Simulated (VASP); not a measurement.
Here is a VASP 6.6.1 calculation.

Contents of INCAR:

```
PREC = Accurate ; ENCUT = 400
EDIFF = 1E-6 ; ISMEAR = -1
SIGMA = 0.2223 ; LREAL = Auto
LASPH = True ; NELM = 120
ALGO = Normal ; ISIF = 2
LWAVE = False ; LCHARG = False
GGA = PE ; NBANDS = 122
ISYM = -1 ; GGA_COMPAT = False
```

The input KPOINTS:

```
explicit points
1
Reciprocal
  0.25000000   0.25000000   0.25000000 1
```

POSCAR

```
FeCo2
1.0
    6.6850240000      0.0065990000     -0.1964700000
    0.0065990000      6.2934100000      0.0200570000
   -0.1964700000      0.0200570000      6.4451540000
Co Fe
16 8
Direct
    0.4945998254      0.5063374687      0.1520589604
    0.5664595981      0.3752161667      0.5774421537
    0.7636448756      0.2391878790      0.2979168407
    0.8625764538      0.8799810465      0.4429546006
    0.3426761529      0.8572738191      0.2988011214
    0.5044760417      0.7701983051      0.8740214028
    0.5742033448      0.1661911372      0.9104485999
    0.8591126129      0.0768473894      0.7539805142
    0.5991161971      0.7239216224      0.5176175252
    0.0137011576     -0.0180854991      0.1720121206
    0.2560318686      0.0575081241      0.9153035196
    0.1855037588      0.6600847014      0.9907363896
    0.7359250722      0.4288310850      0.9044618847
    0.4391723093      1.0088808072      0.6130199622
    0.8718736409      0.6097750415      0.2332932241
    0.1596545014      0.7816326942      0.6185583949
    0.6733876379      0.9524744731      0.1142713873
    0.2904250149      0.4833839825      0.7058331841
    0.9139824784      0.4762673775      0.6082541461
    0.0578383717      0.3603731300     -0.0186236821
    0.1645450520      0.1862670811      0.5818944291
    0.1811667690      0.5191453365      0.3322544872
    0.8368305393      0.7983056977      0.8955324386
    0.2953951543      0.2268279294      0.2555480906
```

Potentials or basis: VASP PAW PBE potentials, release 64 (Co, Fe).

Run with:

```console
$ cat potpaw_PBE.64/Co/POTCAR potpaw_PBE.64/Fe/POTCAR > POTCAR
$ mpirun -np 1 vasp_std > vasp.out
```

Problem. What does it give for the largest force?

Solution. 4.650 eV/Å.

Problem. Estimate the pressure.

Solution. 3.7 GPa.

Forces on the atoms (eV/Å):
```
Co   0.387  0.399  0.602
Co   0.321 -1.361 -1.233
Co   0.434  1.271  0.373
Co   0.256  1.229  1.653
Co   0.099 -0.556 -1.362
Co  -1.319 -1.571 -0.667
Co  -2.746  0.194 -0.142
Co   1.115  2.451 -1.738
Co  -0.406 -1.333 -0.245
Co   1.187  0.722 -0.759
Co  -0.886 -0.722  0.058
Co  -0.147  2.297  0.573
Co   1.149  2.783  0.074
Co   1.399  1.265 -0.328
Co  -0.675 -1.004 -0.979
Co  -0.834  1.036  0.128
Fe  -0.718 -1.794  4.229
Fe   0.379 -0.970  1.144
Fe   0.357  0.220 -0.221
Fe  -0.290 -1.770 -0.180
Fe  -2.104  0.330 -1.243
Fe  -0.150  0.637  1.408
Fe   2.039 -2.357 -0.862
Fe   1.153 -1.398 -0.284
```

Caveat: the highest band isn't always empty, so the run may have too few bands; the atoms stand as in a frame of molecular dynamics; the run has no spin polarisation. Spin polarisation is off, so any magnetic state and its effect on volume and gap are missing.

Cost: the PBE single point behind this (24 atoms in its input) took 9.5 min of wall time on one MPI rank of AMD EPYC 7571. The host was shared with other jobs, which can slow a run.

A second look at the settings:

There is a warning in the output of the VASP run above:

```
Your highest band is occupied at some k-points! Unless you are
performing a calculation for an insulator or semiconductor, without
unoccupied bands, you have included TOO FEW BANDS!! Please increase
the parameter NBANDS in file INCAR to ensure that the highest band
is unoccupied at all k-points. It is always recommended to include
a few unoccupied bands to accelerate the convergence of
molecular-dynamics runs (even for insulators or semiconductors),
since the presence of unoccupied bands improves wavefunction
prediction and helps to suppress 'band-crossings'.
```

With 122 bands the highest one wasn't always empty. A run without an empty band can't tell whether further states should be occupied, and if they should, its results are off.

The run was repeated with this line in the INCAR, and nothing else changed:

```
NBANDS = 171
```

The warning no longer appears.

|  | first run | second run |
| --- | --- | --- |
| energy per atom, σ → 0 (eV) | -6.7828 | -6.7790 |
| pressure (GPa) | 3.70 | 3.88 |
| largest force on an atom (eV/Å) | 4.650 | 4.674 |

With the change the energy per atom rises by 0.0038 eV. As far as this setting goes, the second run's values are the better ones. The other settings and the input cell are as before, and weren't tested.

Both runs used VASP 6.6.1, the later one in a build with local bug fixes that don't change this comparison. The second took 141 s on one core of an Intel Xeon 6975P-C, on a shared host.
